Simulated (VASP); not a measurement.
# Cs2AgBiBr6: formation energy of a vacancy on the Ag site, part 5 of 9

Wanted: what a vacancy on the Ag site costs in Cs2AgBiBr6 and how the lattice relaxes round it. The start is a cell from a database of measured crystal structures.

VASP 6.6.1, plane waves and PAW; the level of theory is named at each step.

So far. Step 2 (Relaxing the host crystal): The run ended after 3 ionic steps, 0.117 eV below its first step, once forces and stress met EDIFFG = -0.03. Step 3 (Relax the host again, on a new basis): The run ended after 2 ionic steps, 0.000 eV below its first step, once forces and stress met EDIFFG = -0.03.

### 5. The supercell without the defect

Level of this step: PBE; plane waves and PAW (Bi, Cs_sv, Ag, Br) (VASP).

System of this step: Cs2AgBiBr6. It takes space group Fm-3m (No. 225, cubic). The conventional cell has a = 11.461 Å, b = 11.461 Å, c = 11.461 Å, α = 90.00°, β = 90.00°, γ = 90.00°. Bi has 6 Br at 2.88 Å nearest. Nearest to Cs lie 12 Br at 4.05 Å. Ag has 6 Br at 2.85 Å nearest. Nearest to Br lie 1 Ag at 2.85 Å and 1 Bi at 2.88 Å and 4 Cs at 4.05 Å. Farther neighbours and most contacts between anions are not listed.

The same cell, mesh and cutoff without the defect give the energy to subtract and, in a gapped host, the band edges to count from, so that most errors cancel.

The input, INCAR:

```
SYSTEM = Cs2AgBiBr6
PREC = Normal
ENCUT = 300
EDIFF = 1E-05
NELM = 120
ISMEAR = 0
SIGMA = 0.05
LREAL = Auto
ALGO = Fast
GGA = PE
LORBIT = 11
LWAVE = .FALSE.
LCHARG = .FALSE.
NCORE = 4
```

The input, POSCAR:

```
Cs2AgBiBr6
1.0
   11.4613996634      0.0000000000      0.0000000000
    0.0000000000     11.4613996634      0.0000000000
    0.0000000000      0.0000000000     11.4613996634
Bi Cs Ag Br
4 8 4 24
Direct
    0.0000000000      0.0000000000      0.0000000000
    0.5000000000      0.5000000000      0.0000000000
    0.5000000000      0.0000000000      0.5000000000
    0.0000000000      0.5000000000      0.5000000000
    0.7500000000      0.7500000000      0.7500000000
    0.2500000000      0.2500000000      0.7500000000
    0.2500000000      0.7500000000      0.2500000000
    0.7500000000      0.2500000000      0.2500000000
    0.2500000000      0.2500000000      0.2500000000
    0.7500000000      0.7500000000      0.2500000000
    0.7500000000      0.2500000000      0.7500000000
    0.2500000000      0.7500000000      0.7500000000
    0.5000000000      0.5000000000      0.5000000000
    0.0000000000      0.0000000000      0.5000000000
    0.0000000000      0.5000000000      0.0000000000
    0.5000000000      0.0000000000      0.0000000000
    0.5000000000      0.5000000000      0.7483510898
    0.0000000000      0.0000000000      0.7483510898
    0.0000000000      0.5000000000      0.2483510898
    0.5000000000      0.0000000000      0.2483510898
    0.5000000000      0.5000000000      0.2516489102
    0.0000000000      0.0000000000      0.2516489102
    0.0000000000      0.5000000000      0.7516489102
    0.5000000000      0.0000000000      0.7516489102
    0.2516489102      0.5000000000      0.5000000000
    0.7516489102      0.0000000000      0.5000000000
    0.7516489102      0.5000000000      0.0000000000
    0.2516489102      0.0000000000      0.0000000000
    0.5000000000      0.7483510898      0.5000000000
    0.0000000000      0.2483510898      0.5000000000
    0.0000000000      0.7483510898      0.0000000000
    0.5000000000      0.2483510898      0.0000000000
    0.7483510898      0.5000000000      0.5000000000
    0.2483510898      0.0000000000      0.5000000000
    0.2483510898      0.5000000000      0.0000000000
    0.7483510898      0.0000000000      0.0000000000
    0.5000000000      0.2516489102      0.5000000000
    0.0000000000      0.7516489102      0.5000000000
    0.0000000000      0.2516489102      0.0000000000
    0.5000000000      0.7516489102      0.0000000000
```

The input, KPOINTS:

```
Automatic mesh
0
Gamma
1 1 1
0 0 0
```

PAW data sets: Bi, Cs_sv, Ag and Br (PBE family, release 64).

The run is started by

```sh
> mpirun -np 4 vasp_gam
```

What it wrote:

```text
[banner, memory and clock lines left out]
running    4 mpi-ranks, on    1 nodes
 distrk:  each k-point on    4 cores,    1 groups
 distr:  one band on    4 cores,    1 groups

 POSCAR found type information on POSCAR BiCsAgBr
 POSCAR found :  4 types and      40 ions
 LDA part: xc-table for (Slater+PW92), standard interpolation
 POSCAR, INCAR and KPOINTS ok, starting setup
 FFT: planning ... GRIDC
 FFT: planning ... GRID_SOFT
 FFT: planning ... GRID
 WAVECAR not read
 entering main loop
       N       E                     dE             d eps       ncg     rms          rms(c)
DAV:   1     0.249161297269E+04    0.24916E+04   -0.10143E+05   364   0.958E+02
DAV:   2     0.210795127216E+03   -0.22808E+04   -0.22072E+04   552   0.238E+02
DAV:   3    -0.112315089763E+03   -0.32311E+03   -0.32101E+03   416   0.963E+01
DAV:   4    -0.122326133368E+03   -0.10011E+02   -0.99784E+01   424   0.186E+01
DAV:   5    -0.122504951148E+03   -0.17882E+00   -0.17865E+00   424   0.253E+00    0.160E+01
RMM:   6    -0.116658532661E+03    0.58464E+01   -0.91610E+00   373   0.401E+00    0.106E+01
RMM:   7    -0.116324844483E+03    0.33369E+00   -0.64790E+00   410   0.320E+00    0.400E+00
RMM:   8    -0.116252980197E+03    0.71864E-01   -0.52394E-01   397   0.123E+00    0.188E+00
RMM:   9    -0.116274365623E+03   -0.21385E-01   -0.14787E-01   408   0.739E-01    0.571E-01
RMM:  10    -0.116272656571E+03    0.17091E-02   -0.32177E-02   426   0.271E-01    0.397E-01
RMM:  11    -0.116272371856E+03    0.28471E-03   -0.50705E-03   410   0.142E-01    0.153E-01
RMM:  12    -0.116272342734E+03    0.29122E-04   -0.14889E-03   431   0.601E-02    0.466E-02
RMM:  13    -0.116272344548E+03   -0.18137E-05   -0.25920E-04   396   0.263E-02    0.242E-02
RMM:  14    -0.116272336573E+03    0.79751E-05   -0.51956E-05   323   0.107E-02
   1 F= -.11627234E+03 E0= -.11627234E+03  d E =-.180223E-13
```

Wall time 16 s (4 MPI ranks of Intel Xeon 6975P-C (Granite Rapids), shared host); peak memory 0.77 GiB.

Parts of OUTCAR (step 5):

```text
   k-points           NKPTS =      1   k-points in BZ     NKDIM =      1   number of bands    NBANDS=    182

   ENCUT  =  300.0 eV  22.05 Ry    4.70 a.u.  16.19 16.19 16.19*2*pi/ulx,y,z

   NELECT =     304.0000    total number of electrons

 E-fermi :   1.1134

 k-point     1 :       0.0000    0.0000    0.0000
  band No.  band energies     occupation
    ...
    148       0.3419      2.00000
    149       0.3419      2.00000
    150       0.8433      2.00000
    151       0.8433      2.00000
    152       0.8433      2.00000
    153       2.9834      0.00000
    154       2.9834      0.00000
    155       2.9834      0.00000
    156       3.4067      0.00000
    157       3.4067      0.00000
    ...

  Total        6.6208454      6.6208454      6.6208454     -0.0000000      0.0000000     -0.0000000
  in kB        7.0454877      7.0454877      7.0454877     -0.0000000      0.0000000     -0.0000000
  external PRESSURE =       7.0454877 kB  Pullay stress =       0.0000000 kB

 POSITION                                       TOTAL-FORCE (eV/Angst)
 -----------------------------------------------------------------------------------
      0.00000      0.00000      0.00000         0.000000      0.000000     -0.000000
      5.73070      5.73070      0.00000         0.000000      0.000000     -0.000000
      5.73070      0.00000      5.73070         0.000000      0.000000     -0.000000
      0.00000      5.73070      5.73070         0.000000      0.000000     -0.000000
      8.59605      8.59605      8.59605         0.000000      0.000000     -0.000000
      2.86535      2.86535      8.59605         0.000000      0.000000     -0.000000
      2.86535      8.59605      2.86535         0.000000      0.000000     -0.000000
      8.59605      2.86535      2.86535         0.000000      0.000000     -0.000000
      2.86535      2.86535      2.86535         0.000000      0.000000     -0.000000
      8.59605      8.59605      2.86535         0.000000      0.000000     -0.000000
      8.59605      2.86535      8.59605         0.000000      0.000000     -0.000000
      2.86535      8.59605      8.59605         0.000000      0.000000     -0.000000
      5.73070      5.73070      5.73070         0.000000      0.000000     -0.000000
      0.00000      0.00000      5.73070         0.000000      0.000000     -0.000000
      0.00000      5.73070      0.00000         0.000000      0.000000     -0.000000
      5.73070      0.00000      0.00000         0.000000      0.000000     -0.000000
      5.73070      5.73070      8.57715         0.000000      0.000000      0.396752
      0.00000      0.00000      8.57715         0.000000      0.000000      0.396752
      0.00000      5.73070      2.84645         0.000000      0.000000      0.396752
      5.73070      0.00000      2.84645         0.000000      0.000000      0.396752
      5.73070      5.73070      2.88425         0.000000      0.000000     -0.396752
      0.00000      0.00000      2.88425         0.000000      0.000000     -0.396752
      0.00000      5.73070      8.61495         0.000000      0.000000     -0.396752
      5.73070      0.00000      8.61495         0.000000      0.000000     -0.396752
[...]
-----------------------------------------------------------------------------------
    total drift:                                0.000000      0.000000     -0.000000

  FREE ENERGIE OF THE ION-ELECTRON SYSTEM (eV)
  ---------------------------------------------------
  free  energy   TOTEN  =      -116.2723365728 eV

  energy  without entropy=     -116.2723365728  energy(sigma->0) =     -116.27233657

[... 1 part as in an earlier step ...]

[... 9 further parts left out ...]
```

A gap read on the k-mesh alone can miss the band edges.

This step gave:

```yaml
electronic_cycles: 14
electrons: 304
free_energy_toten: -116.2723 eV
fermi_energy: 1.113 eV
gap_on_the_k_mesh: 2.140 eV
```

Force (size) by element, in eV/Å:

| element | atoms | mean | spread (r.m.s.) | least | largest |
| --- | --- | --- | --- | --- | --- |
| Bi | 4 | 0.000 | 0.000 | 0.000 | 0.000 |
| Cs | 8 | 0.000 | 0.000 | 0.000 | 0.000 |
| Ag | 4 | 0.000 | 0.000 | 0.000 | 0.000 |
| Br | 24 | 0.397 | 0.000 | 0.397 | 0.397 |

The atoms with the largest values:

| atom | x, y, z (Å) | force (eV/Å) |
| --- | --- | --- |
| Br32 | 5.73, 2.85, 0.00 | 0.000, 0.397, 0.000 |
| Br31 | 0.00, 8.58, 0.00 | 0.000, 0.397, 0.000 |
| Br30 | 0.00, 2.85, 5.73 | 0.000, 0.397, 0.000 |
| Br29 | 5.73, 8.58, 5.73 | 0.000, 0.397, 0.000 |
| Br28 | 2.88, 0.00, 0.00 | -0.397, 0.000, 0.000 |
| Br27 | 8.61, 5.73, 0.00 | -0.397, 0.000, 0.000 |
| Br26 | 8.61, 0.00, 5.73 | -0.397, 0.000, 0.000 |
| Br25 | 2.88, 5.73, 5.73 | -0.397, 0.000, 0.000 |

No direct gap is given, since this cell folds other wave vectors onto the zone centre.

At this mesh and cutoff the unrelaxed perfect cell keeps forces of up to 0.40 eV/Å, which the defect cells can relax away, so the formation energies come out somewhat too low.

The perfect cell has a gap of 2.14 eV on this mesh, with its valence-band top at 0.843 eV, and charged states follow.

### 6. Reference Ag

This step: PBE; plane waves and PAW (Ag) (VASP 6.6.1).

System of this step: Ag. Symmetry: Fm-3m, No. 225, cubic system. The conventional cell has a = 4.090 Å, b = 4.090 Å, c = 4.090 Å, α = 90.00°, β = 90.00°, γ = 90.00°. Ag has 12 Ag at 2.89 Å nearest.

The reference for Ag is its crystal, relaxed at the cutoff of the large cell.

The input, INCAR:

```
SYSTEM = Ag
PREC = Normal
ENCUT = 300
EDIFF = 1E-05
NELM = 120
ISMEAR = 1
SIGMA = 0.1
LREAL = Auto
ALGO = Fast
GGA = PE
NBANDS = 11
LORBIT = 11
LWAVE = .FALSE.
LCHARG = .FALSE.
KPAR = 4
IBRION = 2
NSW = 25
ISIF = 3
EDIFFG = -0.02
POTIM = 0.4
```

The input, POSCAR:

```
Ag
1.0
    0.0000000000      2.0450000000      2.0450000000
    2.0450000000      0.0000000000      2.0450000000
    2.0450000000      2.0450000000      0.0000000000
Ag
1
Direct
    0.0000000000      0.0000000000      0.0000000000
```

The input, KPOINTS:

```
Automatic mesh
0
Gamma
11 11 11
0 0 0
```

Potentials, in the order of the species: Ag (PBE family, release 64).

The run is started by

```sh
> mpirun -np 4 vasp_std
```

What it wrote:

```text
[banner, memory and clock lines left out]
running    4 mpi-ranks, on    1 nodes
 distrk:  each k-point on    1 cores,    4 groups
 distr:  one band on    1 cores,    1 groups

 POSCAR found type information on POSCAR Ag
 POSCAR found :  1 types and       1 ions
|                                                                             |
|               ----> ADVICE to this user running VASP <----                  |
|                                                                             |
|     You have a (more or less) 'small supercell' and for smaller cells       |
|     it is recommended to use the reciprocal-space projection scheme!        |
|     The real-space optimization is not efficient for small cells and it     |
|     is also less accurate ...                                               |
|     Therefore, set LREAL=.FALSE. in the INCAR file.                         |
|                                                                             |

 LDA part: xc-table for (Slater+PW92), standard interpolation
 POSCAR, INCAR and KPOINTS ok, starting setup
 FFT: planning ... GRIDC
 FFT: planning ... GRID_SOFT
 FFT: planning ... GRID
 WAVECAR not read
 entering main loop
       N       E                     dE             d eps       ncg     rms          rms(c)
DAV:   1     0.302124065020E+02    0.30212E+02   -0.40151E+03  1360   0.554E+02
DAV:   2    -0.259965031831E+01   -0.32812E+02   -0.30926E+02  1376   0.145E+02
DAV:   3    -0.297164278215E+01   -0.37199E+00   -0.37189E+00  1394   0.163E+01
DAV:   4    -0.297251203842E+01   -0.86926E-03   -0.86922E-03  1340   0.827E-01
DAV:   5    -0.297251813324E+01   -0.60948E-05   -0.60945E-05  1400   0.624E-02    0.516E+00
RMM:   6    -0.273058567962E+01    0.24193E+00   -0.41554E-01  1232   0.621E+00    0.333E+00
RMM:   7    -0.272193952213E+01    0.86462E-02   -0.88615E-03  1232   0.112E+00    0.191E+00
RMM:   8    -0.271896536874E+01    0.29742E-02   -0.68632E-04  1232   0.231E-01    0.173E-01
RMM:   9    -0.271895412513E+01    0.11244E-04   -0.10147E-04  1230   0.913E-02    0.699E-02
RMM:  10    -0.271895672179E+01   -0.25967E-05   -0.17613E-05   978   0.336E-02
   1 F= -.27189567E+01 E0= -.27188713E+01  d E =-.271896E+01
 curvature:   0.00 expect dE= 0.000E+00 dE for cont linesearch  0.000E+00
 trial: gam= 0.00000 g(F)=  0.586E-64 g(S)=  0.188E-01 ort = 0.000E+00 (trialstep = 0.100E+01)
 search vector abs. value=  0.188E-01
 bond charge predicted
       N       E                     dE             d eps       ncg     rms          rms(c)
DAV:   1    -0.305601329042E+01   -0.33706E+00   -0.54189E+00  1310   0.250E+01    0.400E+00
RMM:   2    -0.273631158135E+01    0.31970E+00   -0.51289E-01  1232   0.663E+00    0.130E+00
RMM:   3    -0.272854747204E+01    0.77641E-02   -0.13069E-02  1232   0.128E+00    0.954E-01
RMM:   4    -0.272652676067E+01    0.20207E-02   -0.24405E-03  1231   0.436E-01    0.469E-02
RMM:   5    -0.272651371841E+01    0.13042E-04   -0.31354E-04  1231   0.138E-01    0.200E-02
RMM:   6    -0.272651776669E+01   -0.40483E-05   -0.47790E-05  1040   0.514E-02
   2 F= -.27265178E+01 E0= -.27262738E+01  d E =-.756104E-02
 trial-energy change:   -0.007561  1 .order   -0.008945   -0.018839    0.000949
 step:   0.9218(harm=  0.9520)  dis= 0.00000  next Energy=    -2.726556 (dE=-0.760E-02)
 bond charge predicted
       N       E                     dE             d eps       ncg     rms          rms(c)
DAV:   1    -0.272870717418E+01   -0.21935E-02   -0.33142E-02  1388   0.192E+00    0.302E-01
RMM:   2    -0.272667856446E+01    0.20286E-02   -0.34460E-03  1232   0.547E-01    0.928E-02
RMM:   3    -0.272664229578E+01    0.36269E-04   -0.57842E-05  1220   0.846E-02    0.649E-02
RMM:   4    -0.272662968235E+01    0.12613E-04   -0.11286E-05   934   0.296E-02    0.573E-03
RMM:   5    -0.272662964647E+01    0.35873E-07   -0.12163E-06   650   0.850E-03
   3 F= -.27266296E+01 E0= -.27263899E+01  d E =-.767292E-02
 curvature:  -0.29 expect dE=-0.839E-05 dE for cont linesearch -0.839E-05
 trial: gam= 0.00000 g(F)=  0.240E-63 g(S)=  0.293E-04 ort =-0.743E-03 (trialstep = 0.984E+00)
 search vector abs. value=  0.293E-04
 reached required accuracy - stopping structural energy minimisation
```

The job ended after 2.2 s (4 MPI ranks; peak memory 0.4 GiB; 5.2 s of CPU time).

OUTCAR, selected parts (step 6):

```text
   k-points           NKPTS =     56   k-points in BZ     NKDIM =     56   number of bands    NBANDS=     11

   ENCUT  =  300.0 eV  22.05 Ry    4.70 a.u.   4.08  4.08  4.08*2*pi/ulx,y,z

   NELECT =      11.0000    total number of electrons

 E-fermi :   8.0972

 k-point     1 :       0.0000    0.0000    0.0000
  band No.  band energies     occupation
    ...
      2       3.1675      2.00000
      3       3.1675      2.00000
      4       3.1675      2.00000
      5       4.1215      2.00000
      6       4.1215      2.00000
      7      23.7301      0.00000
      8      27.0324      0.00000
      9      27.0324      0.00000
     10      27.0324      0.00000
     11      31.7348      0.00000

  Total       -0.0159031     -0.0159031     -0.0159031     -0.0000000      0.0000000     -0.0000000
  in kB       -1.4273085     -1.4273085     -1.4273085     -0.0000000      0.0000000     -0.0000000
  external PRESSURE =      -1.4273085 kB  Pullay stress =       0.0000000 kB

 POSITION                                       TOTAL-FORCE (eV/Angst)
 -----------------------------------------------------------------------------------
     -0.00000      0.00000      0.00000         0.000000     -0.000000      0.000000
 -----------------------------------------------------------------------------------
    total drift:                               -0.000000      0.000000     -0.000000

  FREE ENERGIE OF THE ION-ELECTRON SYSTEM (eV)
  ---------------------------------------------------
  free  energy   TOTEN  =        -2.7266296465 eV

  energy  without entropy=       -2.7259104191  energy(sigma->0) =       -2.72638990

[... 2 parts as in an earlier step ...]

[... 14 further parts left out ...]
```

CONTCAR:

```
Ag
   1.00000000000000
    -0.0000000000000000    2.0743464507607969    2.0743464507607969
     2.0743464507607969   -0.0000000000000000    2.0743464507607969
     2.0743464507607969    2.0743464507607969   -0.0000000000000000
  Ag
     1
Direct
     0.0000000000000000    0.0000000000000000    0.0000000000000000
```

This run has no spin polarisation. Its electron count is odd, so without a moment it is a metal by construction. The k-mesh is coarse for a metal.

Step by step:

```csv
step,energy less that of the first step (eV),largest force (eV/Å),pressure (GPa),volume (Å³)
1,0.0000,0.0000,3.78,17.10
2,-0.0076,0.0000,-0.18,17.92
3,-0.0077,0.0000,-0.14,17.85
```

```
conventional cell, symmetrised  before  after  change
                         a (Å)   4.090  4.149  +1.4 %
                         b (Å)   4.090  4.149  +1.4 %
                         c (Å)   4.090  4.149  +1.4 %
              volume (Å³/atom)   17.10  17.85  +4.4 %
```

Final coordinates:

```xyz
1
Lattice="0.0000 2.0743 2.0743 2.0743 0.0000 2.0743 2.0743 2.0743 0.0000" Properties=species:S:1:pos:R:3 pbc="T T T"
Ag    0.0000    0.0000    0.0000
```

This step gave:

* electronic cycles: 21
* electrons: 11
* free energy (TOTEN): -2.727 eV
* energy at zero smearing: -2.726 eV
* Fermi energy: 8.097 eV
* labelled metallic, from the levels on this mesh: yes

The run ended after 3 ionic steps, 0.008 eV below its first step, once forces and stress met EDIFFG = -0.02.

Energy at zero smearing: -2.72639 eV.

(Part 5 of 9 ends here.)

[Lines on the potential files, build, host, timing and source positions are cut from VASP's logs without a mark.]

[Logs are printed without paths, hosts, clocks, repeated set-up lines and the standing remarks that a program may print on its own settings, such as how far it seeks lower states.]

[Hosts, paths, dates, database ids (printed as entryN), source tags and the programs' standing remarks are cut or masked in the printed files.]

[In band tables of VASP the shares of atoms and orbitals are scaled to a sum of 1 inside the atoms' spheres.]

[Runs that stopped without an error message from VASP are left out.]
